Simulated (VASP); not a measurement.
Runs of VASP 6.6.1 on Mg. The structure is that of space group Im-3m (No. 229), or close to it. The cells are those of the table. 

```tsv
task	potentials or basis	cell	k mesh	cutoff (eV)	second run	gap on the mesh (eV)	pressure (GPa)	relaxed volume (Å³/atom)
single point	VASP PAW LDA potentials, release 64 (Mg)	a = 2.955 Å, angles 109.5°, 1 atom	14 × 14 × 14	520	-	none	(b)	-
single point	VASP PAW LDA potentials, release 64 (Mg)	a = 3.038 Å, angles 109.5°, 1 atom	12 × 12 × 12	520	-	none	-0.3	-
relaxation of cell and atoms	VASP PAW LDA potentials, release 64 (Mg)	relaxed from a = 3.114 Å, angles 109.5°, 1 atom	12 × 12 × 12	600	-	none	0.0	(a)
single point	VASP PAW LDA potentials, release 64 (Mg)	a = 2.997 Å, angles 109.5°, 1 atom	14 × 14 × 14	520	-	none	1.4	-
relaxation of cell and atoms	VASP PAW LDA potentials, release 64 (Mg_sv)	relaxed from a = 3.114 Å, angles 109.5°, 1 atom	12 × 12 × 12	600	valence_matched	none	0.0	21.33
single point	VASP PAW LDA potentials, release 64 (Mg)	a = 3.078 Å, angles 109.5°, 1 atom	14 × 14 × 14	520	-	none	-1.7	-
single point	VASP PAW LDA potentials, release 64 (Mg)	a = 2.911 Å, angles 109.5°, 1 atom	14 × 14 × 14	520	-	none	6.1	-
single point	VASP PAW LDA potentials, release 64 (Mg)	a = 3.038 Å, angles 109.5°, 1 atom	14 × 14 × 14	520	-	none	-0.3	-
```

Alike in all rows: level LDA; no spin polarisation; smearing fermi-dirac 0.1 eV.

Question: Estimate the missing entries.

Answer: (a) 21.43; (b) 3.5.

Caveats: the cutoff is under 1.25 times the usual one of these potentials, so pressure, stress and relaxed cells hold a basis-set (Pulay) error (some runs).

A gap of «none» marks levels without a gap at the run's occupations.

The runs don't all hold the same shells in valence.

A second look at the settings:

A setting needs another look in one of the VASP runs behind these results (Mg, LDA, 12×12×12 mesh, Mg_sv). ENCUT = 600 eV leaves little margin over the default cutoff (ENMAX) of the Mg_sv potential. An incomplete basis shows most in the stress, where it acts as a false pressure (Pulay stress), and so also in a relaxed cell. The usual choice for stresses is about 1.3 times the largest ENMAX.

The run was repeated with this line in the INCAR, all else as before:

```
ENCUT = 650
```

|  | first run | second run |
| --- | --- | --- |
| relaxed volume per atom (Å³) | 21.33 | 21.22 |

Here the values hardly move, which could only be known by checking.

Both runs used VASP 6.6.1, the later one in a build with local bug fixes that don't change this comparison. The second took 16 s on one core of an Intel Xeon 6975P-C, on a shared host.

Launch command of the runs: `mpirun -np 1 vasp_std > vasp.out`
